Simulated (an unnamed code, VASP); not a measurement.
# PtSe2: VASP beside the unnamed code, part 2 of 2

Aim: how closely do two programs agree when they are given the same cell, functional and k mesh? The cell is taken from a series of runs on this material, whose earlier steps may have relaxed, scaled, displaced or heated it; both programs get it as it stands.

VASP 6.6.1 and the unnamed code.

So far: Set-up; VASP: zone-centre phonons, PBE.

## Step 3: unnamed code: zone-centre phonons, PBE

Level of this step: the unnamed code beside VASP: Kohn-Sham DFT, plane waves, PBE (unnamed code).

The unnamed code runs on its PAW soft_1 files.

The same cell, functional, mesh and smearing now go to the unnamed code, which takes its cutoff from its data sets.

Contents of input.yaml:

```yaml
crystal:
  lattice:
    - [3.6720087987, 0.0, 0.0]
    - [-1.8360043993, 3.1485672303, 0.0]
    - [0.0, 0.0, 30.46]
  atoms:
    - { symbol: Pt, position: [0.3314491922, 0.6628983845, 0.3282994091] }
    - { symbol: Se, position: [0.6676087372, 0.3352174744, 0.3763093055] }
    - { symbol: Se, position: [0.6676087372, 0.3352174744, 0.2802895126] }
  periodic: [true, true, false]
kpoints:
  mp_grid: { grid: [15, 15, 1] }
hamiltonian:
  xc: pbe
  pseudopotentials: { kind: paw, paw: { folder: soft_1 } }
scf:
  occupations: { method: methfessel_paxton, width: 0.2 }
output:
  eigenvalues: true
phonons:
  method: dfpt
```

Started as:

```bash
$ dft run input.yaml --threads 4 --pin off --max-ram 16384MiB --backend cpu --events-out ev --progress --plain --runs-dir out
```

Numbers of over 12 decimals in the logs are rounded to 6 here.

The program printed:

```text
Warning: crystal.symmetry: narrowed to the stabiliser of the run's FFT grids — unitary ops 4 → 2. A phonons.method: dfpt run fills in the rows of the dynamical matrix that it does not solve by its symmetry operations, which is exact only for operations that map its FFT grids onto themselves: filled in by any other, the frequencies could depend on the order in which like atoms are typed, or, by more than the grids' own error, on where the crystal sits among the grids' points. Excluded: 2 operations. The run can therefore solve more perturbations, solve them on more k-points, or both, and cost more. [rest of the remark cut]
Engine: dft, aarch64-unknown-linux-gnu
Pseudopotentials: kind: paw
Pseudopotential: Pt, paw, valence charge 18, recommended cutoff 420 eV (normal), soft_1/Pt.paw
Pseudopotential: Se, paw, valence charge 16, recommended cutoff 420 eV (normal), soft_1/Se.paw
Functional definition: PBE
  parameter kappa = 0.804
  parameter beta = 0.066725
  exchange = pbe_x(kappa = kappa, mu = beta*pi^2/3)
  correlation = pbe_c(beta = beta)
Crystal: 3 atoms, lattice volume = 352.165 Å³
Basis set: ecut = 420 eV, 6821 PW (Γ), exchange–correlation on 50×50×432 points (8 copies of the dense FFT grid, shifted against one another)
Bands: 30, of which v1, the nominal top of the filled ones, is band 25 counted from 1 (24 counted from 0)
Symmetry: 4 space group operations
k-points: 64 of 225 (irreducible under 2 space group operations, time reversal used)
Non-local potential: Pt, projectors of the file, l = 0: 3, l = 1: 2, l = 2: 2, l = 3: 1
Non-local potential: Se, projectors of the file, l = 0: 2, l = 1: 2, l = 2: 3, l = 3: 1
PAW form: soft (Blöchl's): semilocal exchange-correlation on the pseudo side does not see the compensation charge
PAW one-centre angular grid: Pt, 590 points (default); XC on 64 Gauss nodes
PAW one-centre angular grid: Se, 590 points (default); XC on 64 Gauss nodes
Initial density: superposition of atomic densities (neutral atoms: chi_scale 0, normalization atom)
Initial wavefunctions: pseudopotential atomic-orbital guess
Functional: x = pbe(κ = 0.804, μ = 0.219515), c = pbe(β = 0.066725)
SCF iter   1: F=—  HF=-23463.245683 eV  |F-HF|=—  |Δ(HF+E_count)|=         —  Δρ=2.81e-2  dr2=3.05e0  ethr=3.10e-3  ⟨swp⟩=11.7  Hψ=11042  notcnv=0
preconditioner: auto → LDOS  [metal: Δε(μ)=0.021 eV  Ē_g=8.807 eV  σ=0.200 eV  W_gap=0.09  n_scr=18 (ndim 8)  ℏωp=9.3 eV  f_vac=0.780  D(μ)=2.51/eV (n_scr^D=10)  β→1.0]
SCF iter   2: F=—  HF=-23462.787787 eV  |F-HF|=—  |Δ(HF+E_count)|=   4.58e-1  S|Δr|=    0.00e0  Δρ=8.14e-3  dr2=2.71e-1  ethr=3.10e-3  ⟨swp⟩=3.0  Hψ=5012  notcnv=0
SCF iter   3: F=—  HF=-23462.725994 eV  |F-HF|=—  |Δ(HF+E_count)|=   6.18e-2  S|Δr|=    0.00e0  Δρ=3.67e-3  dr2=6.48e-2  ethr=5.42e-4  ⟨swp⟩=3.0  Hψ=4502  notcnv=0
SCF iter   4: F=—  HF=-23462.707061 eV  |F-HF|=—  |Δ(HF+E_count)|=   1.89e-2  S|Δr|=    0.00e0  Δρ=1.38e-3  dr2=7.34e-3  ethr=1.30e-4  ⟨swp⟩=4.0  Hψ=5207  notcnv=0
SCF iter   5: F=—  HF=-23462.705571 eV  |F-HF|=—  |Δ(HF+E_count)|=   1.49e-3  S|Δr|=    0.00e0  Δρ=2.50e-4  dr2=2.43e-4  ethr=1.47e-5  ⟨swp⟩=2.7  Hψ=3235  notcnv=0
SCF iter   6: F=—  HF=-23462.705578 eV  |F-HF|=—  |Δ(HF+E_count)|=   6.42e-6  S|Δr|=    0.00e0  Δρ=6.10e-5  dr2=1.80e-5  ethr=4.86e-7  ⟨swp⟩=2.9  Hψ=3686  notcnv=0
SCF iter   7: F=—  HF=-23462.705588 eV  |F-HF|=—  |Δ(HF+E_count)|=   1.05e-5  S|Δr|=    0.00e0  Δρ=5.95e-6  dr2=1.26e-7  ethr=3.60e-8  ⟨swp⟩=3.5  Hψ=3922  notcnv=0
SCF iter   8: F=—  HF=-23462.705682 eV  |F-HF|=—  |Δ(HF+E_count)|=   9.32e-5  S|Δr|=    0.00e0  Δρ=1.24e-6  dr2=7.62e-9  ethr=2.53e-10  ⟨swp⟩=4.0  Hψ=4787  notcnv=0
SCF iter   9: F=—  HF=-23462.705682 eV  |F-HF|=—  |Δ(HF+E_count)|=   2.09e-8  S|Δr|=    0.00e0  Δρ=3.85e-7  dr2=6.46e-10  ethr=1.52e-11  ⟨swp⟩=3.2  Hψ=4194  notcnv=0
SCF iter  10: F=—  HF=-23462.705682 eV  |F-HF|=—  |Δ(HF+E_count)|=   8.57e-9  S|Δr|=    0.00e0  Δρ=9.84e-8  dr2=4.54e-11  ethr=1.29e-12  ⟨swp⟩=3.3  Hψ=3643  notcnv=0
SCF iter  11: F=-23462.705682 eV  HF=-23462.705682 eV  |F-HF|=6.55e-11  |Δ(HF+E_count)|=  3.75e-10  S|Δr|=    0.00e0  Δρ=4.08e-8  dr2=8.45e-12  ethr=1.00e-12  ⟨swp⟩=15.4  Hψ=13995  notcnv=0
SCF 1 converged in 11 iterations: F = -23462.705682 eV  dr2 = 8.45e-12
  greatest PAW one-centre occupation: 1.000 electrons in one spin orbital (limit 2), on the Pt atom at site 0 (counted from 0), in its partial waves of l = 0
DFPT response loops at Γ: preconditioner auto → none (partly filled bands, converged f_vac=0.782); β = 0.50; Broyden in place of MSR1
SCF converged after 11 iterations
Stability not checked: this state was not tested for a lower state beside it, because cold or Methfessel-Paxton smearing, or corrected tetrahedra, fill the levels in a way that the test cannot read (fill_not_monotonic; see scf.lower_state_search)
Free energy (F): -23462.705682 eV
Harris-Foulkes:  -23462.705682 eV  (|F-HF|=6.55e-11)
Internal energy: -23462.704477 eV  (E = F + TS)
E sigma→0 (E₀):  -23462.705380 eV
Entropy (-TS):   -0.001205 eV (-0.402 meV/atom)
Fermi energy:    -4.704227 eV
Step filling:    the computed levels leave a gap of 0.0290 eV = 0.1 smearing widths at the electron count; against every level under it full and every level over it empty, smearing changes F+E_penalty+E_count by +0.279 meV and its σ→0 estimate by +0.580 meV
--- Per-component energies (eV) ---
  E_band       = -1843.677100
  E_kinetic    = 814.914432
  E_local      = -127812.237085  (includes V_loc(G=0)·N_el)
  E_nonlocal   = -502.838091
  E_hartree    = 63401.009713
  E_xc         = -400.428103
  E_vxc        = -449.306227  (∫ρ·V_xc dr)
  E_paw        = -13745.247578  (= ΣΔE_a)
  E_vpaw       = -696.230121  (= ΣTr[D̂ρ^β])
  E_aug_tail   = 0.000384  (compensation charges beyond the density's cutoff)
  E_ewald      = 54782.121850
  E_smearing   = -0.001205  (= −TS)
  E_closure    = -0.000000  (closes the sum)
  Σ components = -23462.705682   (vs F -23462.705682, Δ=0.00e0)
--- Band table (eV; the first three rows and the last of 64) ---
  k-point 0: bands = [... 21 lower, -7.1888, -6.1397, -4.1864, -4.1310, -3.9877, -3.8842, -2.1553, -0.4089, ... 1 higher]
  k-point 1: bands = [... 21 lower, -7.2379, -6.0826, -4.3756, -4.1343, -4.0892, -4.0884, -1.8438 (-1.8438°), -0.3408, ... 1 higher]
  k-point 2: bands = [... 21 lower, -7.3854, -5.9869, -4.7491, -4.6053, -4.3651, -3.9738, -1.2289 (-1.2289°), -0.1435, ... 1 higher]
  k-point 63: bands = [... 21 lower, -8.1175, -7.1784, -6.9385, -5.5959, -4.3958, -3.4785, -0.3946, 1.4304, ... 1 higher]
  ° read free of the cell's end (the report's vacuum.weakly_bound_levels)
--- Phonons (Γ-DFPT): 9 representative perturbations + reference, on 64 of 225 k-points (Σ response iterations 48) ---
  ASR residual: 1.984e-5 → 0.000e0 eV/Å²; symmetrization residual: 1.893e-5 eV/Å²
  The last average, over the group as it would stand without the narrowing to the FFT grids, took up to 3.991e-6 eV/Å² of the zone centre's force constants
  ASR residual per site (eV/Å²): 1.98e-5 1.05e-5 1.82e-5
  Γ frequencies (cm⁻¹): 0.00 0.00 0.00 100.52 102.55 103.36 104.64 127.98 191.31
  non-analytic LO–TO correction: not included (Born effective charges unavailable; polar crystals: no LO–TO splitting at Γ)
```

Wall time 4.7 min (4 threads of Arm Neoverse V1, shared host); peak memory 2.3 GiB.

The column dr2 measures how far the density is from self-consistency, as an energy; F and HF (Harris–Foulkes) agree once it is small.

## Step 4: Differences

Known differences besides the potentials themselves: the unnamed code cuts the interaction across the vacuum, VASP repeats the sheet with a dipole correction (LDIPOL); the data sets hold 50 valence electrons in the unnamed code (on its PAW soft_1 files) and 22 in VASP; the cutoff is 420 eV in the unnamed code and 500 eV in VASP. Total energies have different zeros and are not compared.

Both answers:

```csv
quantity,unnamed code,VASP,difference
frequency 1 of the sorted lists (cm⁻¹),0.0,-19.8,+19.8
```

That frequency is where the two lists differ most. Here are all the zone-centre modes by rising frequency (cm⁻¹; imaginary ones negative). Three are rigid translations and should lie at zero:

```csv
program,modes
unnamed code,"0.0, 0.0, 0.0, 100.5, 102.5, 103.4, 104.6, 128.0, 191.3"
VASP,"-19.8, -0.1, 0.0, 101.8, 104.0, 104.8, 105.9, 136.4, 192.4"
```

Not compared: the zone-centre modes one by one (VASP has an acoustic mode far from zero). Where the cell holds vacuum, a pressure given here is an average over it and none of the material.

## Step 5: Summary of results

| Property | Result |
| --- | --- |
| difference in frequency 1 of the sorted lists (zone-centre phonons, PBE) | 20 cm⁻¹ |

The difference in frequency 1 of the sorted lists is 20 cm⁻¹ (zone-centre phonons, PBE). The data sets hold unlike numbers of valence electrons (50 in the unnamed code and 22 in VASP), so part of the differences may come from the potentials. What causes the difference of the zone-centre phonons, PBE pair stays open here. How closely two codes agree says nothing of how well the functional describes the real material.

## Rerun: the dipole correction in a response run

The run discussed here is shown in an earlier part, not in this one.

The input of VASP's phonon run of PtSe2 at PBE combines linear response (IBRION = 8) with the dipole correction (LDIPOL). VASP doesn't warn of that, but in this version the combination can spoil the modes that move atoms along the normal. The modes show it: a free slab can be moved in any direction at no cost, so three of them must be zero, yet only two lie within 10 cm⁻¹ of zero.

The rerun leaves the dipole correction out. Changes to INCAR:

```diff
-LDIPOL = .TRUE.
-IDIPOL = 3
-DIPOL = 0.5 0.5 0.328
-LVHAR = .TRUE.
-KPAR = 2
+KPAR = 16
```

KPAR shares the k points among the ranks. Before and after:

| run | LDIPOL |
| --- | --- |
| first run | on |
| rerun | off |
| finite displacements | on |

The modes in cm⁻¹, with imaginary ones negative and each column sorted, so that a row need not be the same vibration throughout:

| no. | first run | rerun | finite displacements | unnamed code, unchanged |
| --- | --- | --- | --- | --- |
| 1 | -19.8 | -0.1 | -0.1 | 0.0 |
| 2 | -0.1 | -0.1 | -0.1 | 0.0 |
| 3 | 0.0 | 0.0 | 0.0 | 0.0 |
| 4 | 101.8 | 101.6 | 101.2 | 100.5 |
| 5 | 104.0 | 104.0 | 103.3 | 102.5 |
| 6 | 104.8 | 104.8 | 105.0 | 103.4 |
| 7 | 105.9 | 105.9 | 106.0 | 104.6 |
| 8 | 136.4 | 131.0 | 128.3 | 128.0 |
| 9 | 192.4 | 192.0 | 191.9 | 191.3 |

Finite displacements (IBRION = 6) are an independent check, and do work with the dipole correction. Row by row, the rerun and that check differ by at most 2.7 cm⁻¹. The first run was on 2 MPI ranks of AMD EPYC 7R43 (Zen 3), shared host. The new runs used another build of VASP 6.6.1, on 16 MPI ranks of AMD EPYC (Zen 3) in a virtual machine, shared host.

Row by row, the first run and the rerun differ most at no. 1 (-19.8 against -0.1 cm⁻¹) and no. 8 (136.4 against 131.0 cm⁻¹). Row by row, the rerun and the unnamed code differ by at most 3.0 cm⁻¹. The new values replace the first ones. The other numbers above are still those of the first settings.

[Lines on the potential files, build, host, timing and source positions are cut from VASP's logs without a mark.]

[Logs are printed without paths, hosts, clocks, repeated set-up lines and the standing remarks that a program may print on its own settings, such as how far it seeks lower states.]

[Hosts, paths, dates, database ids (printed as entryN), source tags and the programs' standing remarks are cut or masked in the printed files.]

[VASP runs that did not converge can be left out without a line of their own.]
